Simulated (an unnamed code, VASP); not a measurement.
## WO2 in two plane-wave programs

Aim: how closely do two programs agree when they are given the same cell, functional and k mesh? The cell is taken from a series of runs on this material, whose earlier steps may have relaxed, scaled, displaced or heated it; both programs get it as it stands.

Program: the unnamed code. Level of theory: plane waves, with VASP 6.6.1 beside it; LDA. Results are calculated unless marked as measured.

## 1. The starting structure

The cell holds 3 atoms: 1 W and 2 O. Cell: a = 2.940 Å, b = 2.940 Å, c = 28.308 Å, α = 90.0°, β = 90.0°, γ = 120.0°. Vacuum lies along c.

As a file:

```xyz
3
Lattice="2.9402 0.0000 0.0000 -1.4701 2.5463 0.0000 0.0000 0.0000 28.3080" Properties=species:S:1:pos:R:3
W     0.0000    0.0000   10.0000
O     0.0000    1.6975   11.1345
O     1.4701    0.8488    8.8655
```

## 2. VASP: zone-centre phonons, LDA, pair 1

Second derivatives magnify differences that forces hide, and they need a tight electronic threshold.

Lines of VASP's logs that name or quote its potential files are left out.

Input file INCAR:

```
SYSTEM = WO2
PREC = Accurate
ENCUT = 600
EDIFF = 1E-08
NELM = 120
ISMEAR = 1
SIGMA = 0.2
LREAL = .FALSE.
ALGO = Normal
GGA = CA
NBANDS = 15
LASPH = .TRUE.
LORBIT = 11
LWAVE = .FALSE.
LCHARG = .FALSE.
ISIF = 2
LDIPOL = .TRUE.
IDIPOL = 3
DIPOL = 0.5 0.5 0.353
LVHAR = .TRUE.
IBRION = 8
GGA_COMPAT = .FALSE.
NELMDL = -8
KPAR = 2
```

Input file POSCAR:

```
WO2
1.0
    2.9401941449      0.0000000000      0.0000000000
   -1.4700970725      2.5462828215      0.0000000000
    0.0000000000      0.0000000000     28.3080000000
W O
1 2
Direct
    0.0000000000      0.0000000000      0.3532570298
    0.3333333333      0.6666666667      0.3933355668
    0.6666666667      0.3333333333      0.3131784928
```

Input file KPOINTS:

```
Automatic mesh
0
Gamma
18 18 1
0 0 0
```

Potentials, in the order of the species: W and O (LDA family, release 64).

Launch:

```sh
> mpirun -np 2 vasp_std
```

Numbers of over 12 decimals in the logs are rounded to 6 here.

The log of the run:

```text
[banner, memory and clock lines left out]
running    2 mpi-ranks, on    1 nodes
 distrk:  each k-point on    1 cores,    2 groups
 distr:  one band on    1 cores,    1 groups

 POSCAR found type information on POSCAR W O
 POSCAR found :  2 types and       3 ions
 LDA part: xc-table for (Slater(with rela. corr.)+CA(PZ))
 , standard interpolation
 POSCAR, INCAR and KPOINTS ok, starting setup
 FFT: planning ... GRIDC
 FFT: planning ... GRID_SOFT
 FFT: planning ... GRID
 WAVECAR not read
 entering main loop
       N       E                     dE             d eps       ncg     rms          rms(c)
DAV:   1     0.177288318604E+03    0.17729E+03   -0.69320E+03  1118   0.983E+02
DAV:   2    -0.109452842276E+02   -0.18823E+03   -0.17397E+03  1986   0.212E+02
DAV:   3    -0.346753710376E+02   -0.23730E+02   -0.23422E+02  1600   0.983E+01
DAV:   4    -0.350907367952E+02   -0.41537E+00   -0.41267E+00  1454   0.154E+01
DAV:   5    -0.350964329662E+02   -0.56962E-02   -0.56784E-02  1523   0.159E+00
DAV:   6    -0.350965475451E+02   -0.11458E-03   -0.11453E-03  1488   0.225E-01
DAV:   7    -0.350965509835E+02   -0.34384E-05   -0.34377E-05  1565   0.315E-02
DAV:   8    -0.350965511139E+02   -0.13040E-06   -0.13068E-06  1474   0.555E-03    0.369E+01
DAV:   9    -0.308457950491E+02    0.42508E+01   -0.18541E+01  1355   0.373E+01    0.122E+01
DAV:  10    -0.305674914972E+02    0.27830E+00   -0.37457E+00  1292   0.184E+01    0.124E+01
DAV:  11    -0.303468668935E+02    0.22062E+00   -0.61811E-01  1574   0.799E+00    0.417E+00
DAV:  12    -0.303289569465E+02    0.17910E-01   -0.60646E-02  1425   0.256E+00    0.816E-01
DAV:  13    -0.303288621709E+02    0.94776E-04   -0.22928E-03  1580   0.374E-01    0.373E-01
DAV:  14    -0.303287241744E+02    0.13800E-03   -0.99120E-04  1537   0.251E-01    0.173E-01
[...]
DAV:  21    -0.303288148312E+02   -0.18068E-05   -0.55128E-08  1570   0.107E-03    0.632E-04
DAV:  22    -0.303288155952E+02   -0.76404E-06   -0.91581E-09  1299   0.401E-04    0.625E-04
DAV:  23    -0.303288165817E+02   -0.98654E-06   -0.30862E-08  1251   0.619E-04    0.458E-04
DAV:  24    -0.303288168948E+02   -0.31303E-06   -0.67175E-09  1277   0.306E-04    0.326E-05
DAV:  25    -0.303288170081E+02   -0.11335E-06   -0.13365E-09  1220   0.152E-04    0.461E-05
DAV:  26    -0.303288170416E+02   -0.33485E-07   -0.22706E-10  1185   0.765E-05    0.914E-06
DAV:  27    -0.303288170878E+02   -0.46208E-07   -0.61769E-10  1073   0.100E-04    0.124E-05
DAV:  28    -0.303288170958E+02   -0.79792E-08   -0.27003E-11  1129   0.480E-05
   1 F= -.30328817E+02 E0= -.30328809E+02  d E =-.235062E-04
 Linear response reoptimize wavefunctions to high precision
DAV:   1    -0.303288170999E+02   -0.41516E-08    0.41882E-11  1143   0.299E-05
DAV:   2    -0.303288170999E+02    0.10004E-10    0.54192E-11  1213   0.787E-06
 Linear response DOF=           4
 Linear response progress:
  Degree of freedom:   1/  4
       N       E                     dE             d eps       ncg     rms          rms(c)
RMM:   1    -0.109689739910E+00   -0.10969E+00   -0.85456E-02  6123   0.205E+00
RMM:   2    -0.104949732904E+00    0.47400E-02   -0.48972E-03  4262   0.489E-01    0.170E-01
RMM:   3    -0.104542872868E+00    0.40686E-03   -0.27832E-04  4301   0.938E-02    0.980E-02
RMM:   4    -0.104520005770E+00    0.22867E-04   -0.33141E-04  4318   0.111E-01    0.103E-02
RMM:   5    -0.104565316601E+00   -0.45311E-04   -0.39315E-06  4699   0.121E-02    0.340E-03
RMM:   6    -0.104580236108E+00   -0.14920E-04   -0.41343E-07  4697   0.363E-03    0.766E-04
RMM:   7    -0.104580098251E+00    0.13786E-06   -0.59243E-08  4786   0.105E-03    0.232E-04
RMM:   8    -0.104580348292E+00   -0.25004E-06   -0.79764E-08  4889   0.241E-04    0.373E-05
RMM:   9    -0.104580281458E+00    0.66834E-07   -0.12190E-07  5084   0.547E-05    0.128E-05
RMM:  10    -0.104580321191E+00   -0.39733E-07   -0.23919E-08  4769   0.239E-05    0.215E-06
RMM:  11    -0.104580325376E+00   -0.41849E-08    0.49283E-09  5038   0.101E-05    0.770E-07
 first order change of Fermi-energy   0.46580E-02
 force on displaced ion       1 direction 1 : -11.557   0.000   0.000
 Linear response progress:
  Degree of freedom:   2/  4
       N       E                     dE             d eps       ncg     rms          rms(c)
RMM:   1    -0.159613446360E+00   -0.15961E+00   -0.11166E-01  2568   0.207E+00
RMM:   2    -0.154517294393E+00    0.50962E-02   -0.40594E-03  1821   0.484E-01    0.275E-01
RMM:   3    -0.149030924802E+00    0.54864E-02   -0.14641E-02  1883   0.571E-01    0.344E-01
RMM:   4    -0.147041454687E+00    0.19895E-02   -0.26155E-03  1808   0.331E-01    0.127E-01
RMM:   5    -0.146413291094E+00    0.62816E-03   -0.32053E-03  1938   0.339E-01    0.325E-02
RMM:   6    -0.146706422704E+00   -0.29313E-03   -0.90885E-05  1848   0.547E-02    0.162E-02
RMM:   7    -0.146786057380E+00   -0.79635E-04   -0.27300E-05  1890   0.290E-02    0.487E-03
RMM:   8    -0.146961433255E+00   -0.17538E-03   -0.38224E-05  1936   0.260E-02    0.175E-03
RMM:   9    -0.146985405917E+00   -0.23973E-04   -0.36643E-06  2002   0.727E-03    0.117E-03
RMM:  10    -0.147011387236E+00   -0.25981E-04   -0.28602E-06  1965   0.554E-03    0.617E-04
RMM:  11    -0.147017707412E+00   -0.63202E-05   -0.94925E-07  2054   0.274E-03    0.411E-04
RMM:  12    -0.147017422918E+00    0.28449E-06   -0.13499E-06  2049   0.187E-03    0.221E-04
RMM:  13    -0.147013918732E+00    0.35042E-05   -0.90393E-07  2085   0.124E-03    0.138E-04
RMM:  14    -0.147007134316E+00    0.67844E-05   -0.83041E-07  2099   0.808E-04    0.821E-05
RMM:  15    -0.147004075972E+00    0.30583E-05   -0.15732E-06  2036   0.303E-04    0.333E-05
RMM:  16    -0.147001712097E+00    0.23639E-05   -0.30011E-07  2053   0.248E-04    0.224E-05
RMM:  17    -0.147000671718E+00    0.10404E-05   -0.38595E-07  2056   0.167E-04    0.482E-06
RMM:  18    -0.147000525870E+00    0.14585E-06   -0.65315E-08  2046   0.631E-05    0.289E-06
RMM:  19    -0.147000461356E+00    0.64514E-07   -0.73293E-08  2049   0.434E-05    0.100E-06
RMM:  20    -0.147000509988E+00   -0.48632E-07   -0.19954E-08  1870   0.164E-05    0.947E-07
RMM:  21    -0.147000561825E+00   -0.51838E-07   -0.15735E-08  1964   0.124E-05    0.654E-07
RMM:  22    -0.147000639132E+00   -0.77307E-07   -0.38726E-09  1907   0.939E-06    0.204E-07
RMM:  23    -0.147000660152E+00   -0.21019E-07    0.12259E-09  1939   0.733E-06    0.104E-07
RMM:  24    -0.147000665556E+00   -0.54040E-08    0.19305E-10  1743   0.647E-06    0.590E-08
 first order change of Fermi-energy   0.12740E+00
 force on displaced ion       1 direction 3 :  -0.000  -0.000 -26.722
 Linear response progress:
  Degree of freedom:   3/  4
       N       E                     dE             d eps       ncg     rms          rms(c)
RMM:   1    -0.350716742126E+00   -0.35072E+00    0.31377E-01 10303   0.434E+00
RMM:   2    -0.346153720819E+00    0.45630E-02   -0.71529E-03  7519   0.669E-01    0.272E-01
RMM:   3    -0.347254704432E+00   -0.11010E-02   -0.48140E-04  7215   0.146E-01    0.155E-01
RMM:   4    -0.348839332131E+00   -0.15846E-02   -0.32040E-04  6904   0.128E-01    0.166E-02
RMM:   5    -0.348722602307E+00    0.11673E-03   -0.15214E-05  8296   0.264E-02    0.395E-03
RMM:   6    -0.348671596601E+00    0.51006E-04   -0.90486E-07  7731   0.621E-03    0.146E-03
RMM:   7    -0.348667471643E+00    0.41250E-05   -0.96076E-08  8918   0.181E-03    0.978E-04
RMM:   8    -0.348666799756E+00    0.67189E-06    0.71965E-08  8776   0.709E-04    0.266E-04
RMM:   9    -0.348666937592E+00   -0.13784E-06    0.88236E-08  8910   0.156E-04    0.367E-05
RMM:  10    -0.348666979583E+00   -0.41991E-07   -0.60064E-08  8876   0.504E-05    0.176E-05
RMM:  11    -0.348666976586E+00    0.29977E-08   -0.25883E-08  9333   0.239E-05    0.260E-06
 first order change of Fermi-energy   0.31268E-04
 force on displaced ion       2 direction 1 :  -7.588  -0.045   0.026
 Linear response progress:
  Degree of freedom:   4/  4
       N       E                     dE             d eps       ncg     rms          rms(c)
RMM:   1    -0.427871418804E+00   -0.42787E+00    0.14620E-01  2605   0.460E+00
RMM:   2    -0.386599569520E+00    0.41272E-01   -0.17015E-02  1887   0.106E+00    0.620E-01
RMM:   3    -0.386278308928E+00    0.32126E-03   -0.10369E-02  1838   0.622E-01    0.397E-01
RMM:   4    -0.385605964372E+00    0.67234E-03   -0.34571E-03  1881   0.385E-01    0.249E-01
RMM:   5    -0.386364488008E+00   -0.75852E-03   -0.44081E-04  1880   0.130E-01    0.255E-02
RMM:   6    -0.386232018456E+00    0.13247E-03   -0.31671E-05  1908   0.334E-02    0.149E-02
RMM:   7    -0.386169726759E+00    0.62292E-04   -0.91023E-06  1898   0.210E-02    0.283E-03
RMM:   8    -0.386185649111E+00   -0.15922E-04   -0.77534E-07  1911   0.461E-03    0.147E-03
RMM:   9    -0.386224640464E+00   -0.38991E-04   -0.20574E-06  1946   0.597E-03    0.717E-04
RMM:  10    -0.386243244058E+00   -0.18604E-04   -0.10775E-06  2048   0.383E-03    0.436E-04
RMM:  11    -0.386243047375E+00    0.19668E-06   -0.36316E-07  2002   0.186E-03    0.269E-04
RMM:  12    -0.386239563417E+00    0.34840E-05   -0.13511E-07  2085   0.109E-03    0.122E-04
RMM:  13    -0.386234893271E+00    0.46701E-05   -0.10758E-07  2099   0.681E-04    0.602E-05
RMM:  14    -0.386231408697E+00    0.34846E-05    0.53505E-08  2083   0.337E-04    0.387E-05
RMM:  15    -0.386228124619E+00    0.32841E-05    0.53017E-08  2092   0.263E-04    0.168E-05
RMM:  16    -0.386227034214E+00    0.10904E-05    0.40811E-08  2040   0.118E-04    0.978E-06
RMM:  17    -0.386226409568E+00    0.62465E-06   -0.20795E-08  2051   0.822E-05    0.409E-06
RMM:  18    -0.386226193536E+00    0.21603E-06   -0.26450E-08  2070   0.606E-05    0.210E-06
RMM:  19    -0.386226194509E+00   -0.97203E-09   -0.22308E-08  2049   0.320E-05    0.149E-06
 first order change of Fermi-energy  -0.25141E+01
 force on displaced ion       2 direction 3 :  -0.000  -0.000 -20.919
 Linear response finished
```

OUTCAR, selected parts (step 2):

```text
ion  position               nearest neighbor table
   1  0.000  0.000  0.353-   2 2.04   3 2.04   2 2.04   3 2.04   3 2.04   2 2.04
   2  0.333  0.667  0.393-   1 2.04   1 2.04   1 2.04
   3  0.667  0.333  0.313-   1 2.04   1 2.04   1 2.04

  LATTYP: Found a hexagonal cell.
 ALAT       =     2.9401941449
 C/A-ratio  =     9.6279356413

 Subroutine GETGRP returns: Found 12 space group operations
 (whereof  6 operations were pure point group operations)

The static configuration has the point symmetry C_3v.
 The point group associated with its full space group is D_3d.

 Found     37 irreducible k-points:

   k-points           NKPTS =     37   k-points in BZ     NKDIM =     37   number of bands    NBANDS=     15

   dimension x,y,z NGX =    24 NGY =   24 NGZ =  240
   dimension x,y,z NGXF=    48 NGYF=   48 NGZF=  480

   ENCUT  =  600.0 eV  44.10 Ry    6.64 a.u.   5.87  5.87 56.54*2*pi/ulx,y,z

   NELECT =      18.0000    total number of electrons

 k-points in reciprocal lattice and weights: Automatic mesh
   0.00000000  0.00000000  0.00000000       0.003
   0.05555556  0.00000000  0.00000000       0.019
   0.11111111  0.00000000  0.00000000       0.019
   0.16666667  0.00000000  0.00000000       0.019
   0.22222222  0.00000000  0.00000000       0.019
   0.27777778  0.00000000  0.00000000       0.019
   0.33333333  0.00000000  0.00000000       0.019
   0.38888889  0.00000000  0.00000000       0.019
   0.44444444  0.00000000  0.00000000       0.019
[...]
0.33333333  0.27777778  0.00000000       0.037
   0.33333333  0.33333333  0.00000000       0.006

 dipolmoment           0.000000      0.000000      0.000000 electrons x Angstroem

 average (electrostatic) potential at core
       1 -51.9829       2 -82.0382       3 -82.0382

  Total       -2.3913355     -2.3913355      0.1951882      0.0000000     -0.0000000     -0.0000000
  in kB      -18.0783698    -18.0783698      1.4756121      0.0000000     -0.0000000     -0.0000000
  external PRESSURE =     -11.5603759 kB  Pullay stress =       0.0000000 kB

  energy-cutoff  :      600.00
  volume of cell :      211.93
      direct lattice vectors                 reciprocal lattice vectors
     2.940194145  0.000000000  0.000000000     0.340113595  0.196364676  0.000000000
    -1.470097072  2.546282822  0.000000000     0.000000000  0.392729351  0.000000000
     0.000000000  0.000000000 28.308000000     0.000000000  0.000000000  0.035325703

 POSITION                                       TOTAL-FORCE (eV/Angst)
 -----------------------------------------------------------------------------------
      0.00000      0.00000     10.00000        -0.000000     -0.000000     -0.000000
     -0.00000      1.69752     11.13454        -0.000000      0.000000      0.124452
      1.47010      0.84876      8.86546         0.000000     -0.000000     -0.124452
 -----------------------------------------------------------------------------------
    total drift:                                0.000000     -0.000000      0.000027

 Eigenvectors and eigenvalues of the dynamical matrix
 ----------------------------------------------------

   1 f  =   18.421445 THz   115.745354 2PiTHz  614.473273 cm-1    76.184942 meV
             X         Y         Z           dx          dy          dz
      0.000000  0.000000 10.000000     0.000000   -0.000000    0.000000
     -0.000000  1.697522 11.134543     0.000000   -0.000000   -0.707107
      1.470097  0.848761  8.865457    -0.000000    0.000000    0.707107

   2 f  =   18.341784 THz   115.244831 2PiTHz  611.816073 cm-1    75.855491 meV
             X         Y         Z           dx          dy          dz
      0.000000  0.000000 10.000000     0.000000   -0.000000    0.329731
     -0.000000  1.697522 11.134543     0.000000   -0.000000   -0.667562
      1.470097  0.848761  8.865457    -0.000000    0.000000   -0.667562

   3 f  =   12.049706 THz    75.710538 2PiTHz  401.934941 cm-1    49.833559 meV
             X         Y         Z           dx          dy          dz
      0.000000  0.000000 10.000000    -0.000000    0.000000    0.000000
     -0.000000  1.697522 11.134543     0.640343   -0.299934    0.000000
      1.470097  0.848761  8.865457    -0.640343    0.299934    0.000000

   4 f  =   12.049706 THz    75.710538 2PiTHz  401.934941 cm-1    49.833559 meV
             X         Y         Z           dx          dy          dz
      0.000000  0.000000 10.000000    -0.000000    0.000000    0.000000
     -0.000000  1.697522 11.134543    -0.299934   -0.640343    0.000000
      1.470097  0.848761  8.865457     0.299934    0.640343    0.000000

   5 f  =   10.098471 THz    63.450563 2PiTHz  336.848723 cm-1    41.763900 meV
             X         Y         Z           dx          dy          dz
      0.000000  0.000000 10.000000     0.351498   -0.164635    0.000000
     -0.000000  1.697522 11.134543    -0.590143    0.276412    0.000000
      1.470097  0.848761  8.865457    -0.590143    0.276412    0.000000

   6 f  =   10.098471 THz    63.450563 2PiTHz  336.848723 cm-1    41.763900 meV
             X         Y         Z           dx          dy          dz
      0.000000  0.000000 10.000000    -0.164635   -0.351498    0.000000
     -0.000000  1.697522 11.134543     0.276412    0.590143    0.000000
      1.470097  0.848761  8.865457     0.276412    0.590143    0.000000

   7 f/i=    0.034049 THz     0.213936 2PiTHz    1.135751 cm-1     0.140815 meV
             X         Y         Z           dx          dy          dz
      0.000000  0.000000 10.000000    -0.455546   -0.801138   -0.000000
     -0.000000  1.697522 11.134543    -0.135665   -0.238585   -0.000000
      1.470097  0.848761  8.865457    -0.135665   -0.238585   -0.000000

   8 f/i=    0.034049 THz     0.213936 2PiTHz    1.135751 cm-1     0.140815 meV
             X         Y         Z           dx          dy          dz
      0.000000  0.000000 10.000000     0.801138   -0.455546   -0.000000
     -0.000000  1.697522 11.134543     0.238585   -0.135665   -0.000000
      1.470097  0.848761  8.865457     0.238585   -0.135665   -0.000000

   9 f/i=    1.087578 THz     6.833454 2PiTHz   36.277698 cm-1     4.497859 meV
             X         Y         Z           dx          dy          dz
      0.000000  0.000000 10.000000     0.000000   -0.000000    0.944075
     -0.000000  1.697522 11.134543     0.000000   -0.000000    0.233155
      1.470097  0.848761  8.865457     0.000000   -0.000000    0.233155

 ELASTIC MODULI CONTR FROM IONIC RELAXATION (kBar)
 Direction    XX          YY          ZZ          XY          YZ          ZX
 --------------------------------------------------------------------------------
 XX        -440.4497    -86.3036   -337.5521      0.0000    167.6141     -0.0000
 YY         -86.3036   -440.4497   -337.5521      0.0000   -167.6141      0.0000
 ZZ        -337.5521   -337.5521   -432.6178      0.0000     -0.0000     -0.0000
 XY           0.0000      0.0000      0.0000   -177.0730      0.0000    193.5102
 YZ         167.6141   -167.6141     -0.0000      0.0000   -158.6604      0.0000
 ZX          -0.0000      0.0000     -0.0000    193.5102      0.0000   -211.4733
 --------------------------------------------------------------------------------

 vacuum level on the upper side and lower side of the slab         1.836         1.836
```

This run has no spin polarisation, so a moment on W, if there is one, isn't seen. Energies printed during the response cycles are not total energies of the cell. The data set W keeps the semicore shell frozen, which is cheaper and a little less accurate.

## A fault in the set-up: the dipole correction in a response run

The input of VASP's phonon run in step 2 combines linear response (IBRION = 8) with the dipole correction (LDIPOL). VASP doesn't warn of that, but in this version the combination can spoil the modes that move atoms along the normal. The modes show it: a free slab can be moved in any direction at no cost, so three of them must be zero, yet only two lie within 10 cm⁻¹ of zero.

The rerun leaves the dipole correction out. Changes to INCAR:

```diff
-LDIPOL = .TRUE.
-IDIPOL = 3
-DIPOL = 0.5 0.5 0.353
-LVHAR = .TRUE.
-KPAR = 2
+KPAR = 4
```

KPAR shares the k points among the ranks. The runs of the test:

| run | LDIPOL |
| --- | --- |
| first run | on |
| rerun | off |
| finite displacements | on |

The modes in cm⁻¹, with imaginary ones negative and each column sorted, so that a row need not be the same vibration throughout:

| no. | first run | rerun | finite displacements |
| --- | --- | --- | --- |
| 1 | -36.3 | -1.1 | -0.2 |
| 2 | -1.1 | -1.1 | -0.2 |
| 3 | -1.1 | 0.0 | -0.2 |
| 4 | 336.8 | 336.8 | 339.1 |
| 5 | 336.8 | 336.8 | 339.1 |
| 6 | 401.9 | 401.9 | 399.6 |
| 7 | 401.9 | 401.9 | 399.6 |
| 8 | 611.8 | 552.0 | 555.0 |
| 9 | 614.5 | 612.1 | 611.5 |

Finite displacements (IBRION = 6) are an independent check, and do work with the dipole correction. Row by row, the rerun and that check differ by at most 3.0 cm⁻¹. The first run was on 2 MPI ranks of Intel Xeon Platinum 8488C (Sapphire Rapids), shared host. The new runs used another build of VASP 6.6.1, on 4 MPI ranks of AMD EPYC (Zen 3) in a virtual machine, shared host.

Row by row, the first run and the rerun differ most at no. 1 (-36.3 against -1.1 cm⁻¹) and no. 8 (611.8 against 552.0 cm⁻¹). The new values replace the first ones. The other numbers above are still those of the first settings.

(Continued in part 2 of 2.)

[Lines on the potential files, build, host, timing and source positions are cut from VASP's logs without a mark.]

[Logs are printed without paths, hosts, clocks, repeated set-up lines and the standing remarks that a program may print on its own settings, such as how far it seeks lower states.]

[Hosts, paths, dates, database ids (printed as entryN), source tags and the programs' standing remarks are cut or masked in the printed files.]

[VASP runs that did not converge can be left out without a line of their own.]
